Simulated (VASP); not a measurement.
ScS:

```
Sc S
1.0
     7.15248   -0.05374    0.01453
    -1.81139    3.15775    0.03934
     0.01289    0.08802    6.27460
Sc S
4 4
Direct
  0.99949 0.02014 0.49219
  0.48284 0.99016 0.51158
  0.00948 0.99704 0.01484
  0.49354 0.00089 0.99272
  0.34016 0.32143 0.75866
  0.84447 0.35084 0.74228
  0.17298 0.68739 0.25379
  0.66942 0.68382 0.24465
```

The cell was built by a generator and needn't be a form met in nature.

```yaml
Program: VASP 6.6.1
Task: relaxation of cell and atoms
Functional: PBE
Potentials_or_basis: VASP PAW PBE potentials, release 64 (Sc_sv, S)
Cutoff: 520 eV
k_mesh: 7 × 7 × 4
Occupations: gaussian, width 0.15 eV
Spin: no spin polarisation
```

At the start: pressure 4.3 GPa; volume 17.63 Å³/atom.

Question: How do energy, volume and symmetry change on relaxing?

Answer: Over 11 steps the energy falls by 52.6 meV/atom and the volume is 18.15 Å³/atom (+2.9 %); space group P6_3/mmc (No. 194, to 0.05 Å).

Step by step:
| step | energy change (eV) | largest force (eV/Å) | pressure (GPa) | volume (Å³) |
| --- | --- | --- | --- | --- |
| 1 | 0.0000 | 1.3450 | 4.32 | 141.08 |
| 2 | -0.2878 | 0.4544 | -3.43 | 150.95 |
| 3 | -0.2985 | 0.5620 | -2.32 | 149.21 |
| 4 | -0.3900 | 0.3089 | -0.24 | 145.53 |
| 5 | -0.3967 | 0.2448 | 0.57 | 144.25 |
| 6 | -0.4146 | 0.1562 | 0.11 | 144.84 |
| 7 | -0.4179 | 0.1258 | -0.17 | 145.19 |
| 8 | -0.4204 | 0.0503 | 0.14 | 144.78 |
| 9 | -0.4206 | 0.0343 | 0.17 | 144.68 |
| 10 | -0.4206 | 0.0290 | 0.23 | 144.65 |
| 11 | -0.4210 | 0.0284 | -0.15 | 145.16 |

Final structure:
```cif
data_structure
_symmetry_space_group_name_H-M 'P 1'
_symmetry_Int_Tables_number 1
_cell_length_a 7.2329
_cell_length_b 3.6144
_cell_length_c 6.4118
_cell_angle_alpha 89.999
_cell_angle_beta 89.970
_cell_angle_gamma 120.002
_cell_volume 145.16
loop_
_atom_site_label
_atom_site_type_symbol
_atom_site_fract_x
_atom_site_fract_y
_atom_site_fract_z
_atom_site_occupancy
Sc1 Sc 0.00190 0.00720 0.50110 1
Sc2 Sc 0.50095 0.00531 0.50142 1
Sc3 Sc 0.00144 0.00708 0.00125 1
Sc4 Sc 0.50139 0.00567 0.00135 1
S1 S 0.33501 0.33930 0.75159 1
S2 S 0.83464 0.33991 0.75130 1
S3 S 0.16833 0.67415 0.25097 1
S4 S 0.66870 0.67308 0.25175 1
```

The PBE cell relaxation behind this (8 atoms in its input) took 9.9 min on 4 MPI ranks of Intel Xeon Platinum 8175M (Skylake/Cascade Lake). The command was `mpirun -np 4 vasp_std > vasp.out`. The host was shared, so the time is rough.

Checking the settings:

The output of the VASP run above holds a warning:

```
You have a (more or less) 'small supercell' and for smaller cells
it is recommended to use the reciprocal-space projection scheme!
The real-space optimization is not efficient for small cells and it
is also less accurate ...
Therefore, set LREAL=.FALSE. in the INCAR file.
```

LREAL = Auto evaluates the projectors on a real-space grid. That approximation is meant to save time in large cells, and LREAL = .FALSE. avoids its error.

So the calculation was run again with this line in the INCAR, all else as before:

```
LREAL = .FALSE.
```

The warning no longer appears.

|  | first run | second run |
| --- | --- | --- |
| relaxed volume per atom (Å³) | 18.15 | 18.09 |
| relaxed length of the first cell vector (Å) | 7.233 | 7.221 |
| relaxed length of the second cell vector (Å) | 3.614 | 3.609 |
| relaxed length of the third cell vector (Å) | 6.412 | 6.410 |

Here the values hardly move, which could only be known by checking.

Both runs used VASP 6.6.1, the later one in a build with local bug fixes. The second took 30 min on one core of an Intel Xeon Platinum 8375C, on a shared host.
